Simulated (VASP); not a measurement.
A run of VASP 6.6.1 is set up as follows.

File INCAR:

```
SYSTEM = Fe3Co2
ALGO = Normal
EDIFF = 1E-7
ENCUT = 520
GGA = PE
ISIF = 2
ISMEAR = 0
ISPIN = 2
LASPH = .True.
LCHARG = .False.
LMAXMIX = 4
LORBIT = 11
LREAL = .False.
LWAVE = .False.
MAGMOM = 4 4 4 4 4 4 3 3 3 3
NBANDS = 57
NELM = 150
PREC = Accurate
SIGMA = 0.1
```

KPOINTS

```
k-points
0
Gamma
  6 6 1
  0 0 0
```

File POSCAR:

```
Fe3Co2
1.0
    2.5014578200      0.0000000000      0.0000000000
   -1.2507289100      2.1663260200      0.0000000000
    0.0000000000      0.0000000000     20.2679368200
Fe Co
6 4
Direct
    0.3333333300      0.6666666700      0.0000000000
    0.3333333300      0.6666666700      0.2000000000
    0.3333333300      0.6666666700      0.4000000000
    0.3333333300      0.6666666700      0.6000000000
    0.3333333300      0.6666666700      0.8000000000
    0.6666666700      0.3333333300      0.5000000000
    0.6666666700      0.3333333300      0.1000000000
    0.6666666700      0.3333333300      0.3000000000
    0.6666666700      0.3333333300      0.7000000000
    0.6666666700      0.3333333300      0.9000000000
```

Potentials or basis: VASP PAW PBE potentials, release 64 (Fe, Co).

Launch:

```sh
$ cat potpaw_PBE.64/Fe/POTCAR potpaw_PBE.64/Co/POTCAR > POTCAR
$ mpirun -np 1 vasp_std > vasp.out
```

Problem. Estimate the site moments.

Solution. Fe +2.50, +2.52, +2.48 (equal values listed once); Co +1.67, +1.65 (equal values listed once) μB.

Problem. What does it give for the net moment?

Solution. 21.77 μB per cell.

Forces on the atoms (eV/Å):
```
Fe   0.000  0.000  0.000
Fe   0.000  0.000  0.063
Fe   0.000  0.000 -0.596
Fe   0.000  0.000  0.596
Fe   0.000  0.000 -0.063
Fe   0.000  0.000  0.000
Co   0.000  0.000 -0.022
Co   0.000  0.000  0.042
Co   0.000  0.000 -0.042
Co   0.000  0.000  0.022
```

Caveat: the k points lie up to 0.48 Å⁻¹ apart; the highest band isn't always empty, so the run may have too few bands.

Timing: the PBE single point behind this (10 atoms in its input) took 11 min of wall time on one MPI rank of virtual AMD Turin. The host was shared with other jobs.

Checking the settings:

There is a warning in the output of the VASP run above:

```
Your highest band is occupied at some k-points! Unless you are
performing a calculation for an insulator or semiconductor, without
unoccupied bands, you have included TOO FEW BANDS!! Please increase
the parameter NBANDS in file INCAR to ensure that the highest band
is unoccupied at all k-points. It is always recommended to include
a few unoccupied bands to accelerate the convergence of
molecular-dynamics runs (even for insulators or semiconductors),
since the presence of unoccupied bands improves wavefunction
prediction and helps to suppress 'band-crossings'.
```

With 57 bands the highest one wasn't always empty. A run without an empty band can't tell whether further states should be occupied, and if they should, its results are off.

So the calculation was run again with this line in the INCAR, and nothing else changed:

```
NBANDS = 80
```

The warning no longer appears.

|  | first run | second run |
| --- | --- | --- |
| energy per atom, σ → 0 (eV) | -7.6179 | -7.6208 |
| pressure (GPa) | 10.75 | 11.06 |
| size of the cell's net moment (μB) | 21.77 | 21.95 |
| largest force on an atom (eV/Å) | 0.596 | 0.599 |

With the change the net moment rises by 0.18 μB and the pressure rises by 0.31 GPa. As far as this setting goes, the second run's values are the better ones. The other settings and the input cell are as before, and weren't tested.

Both runs used VASP 6.6.1, the later one in a build with local bug fixes that don't change this comparison. The second took 13 min on one core of an Intel Xeon Platinum 8375C, on a shared host.
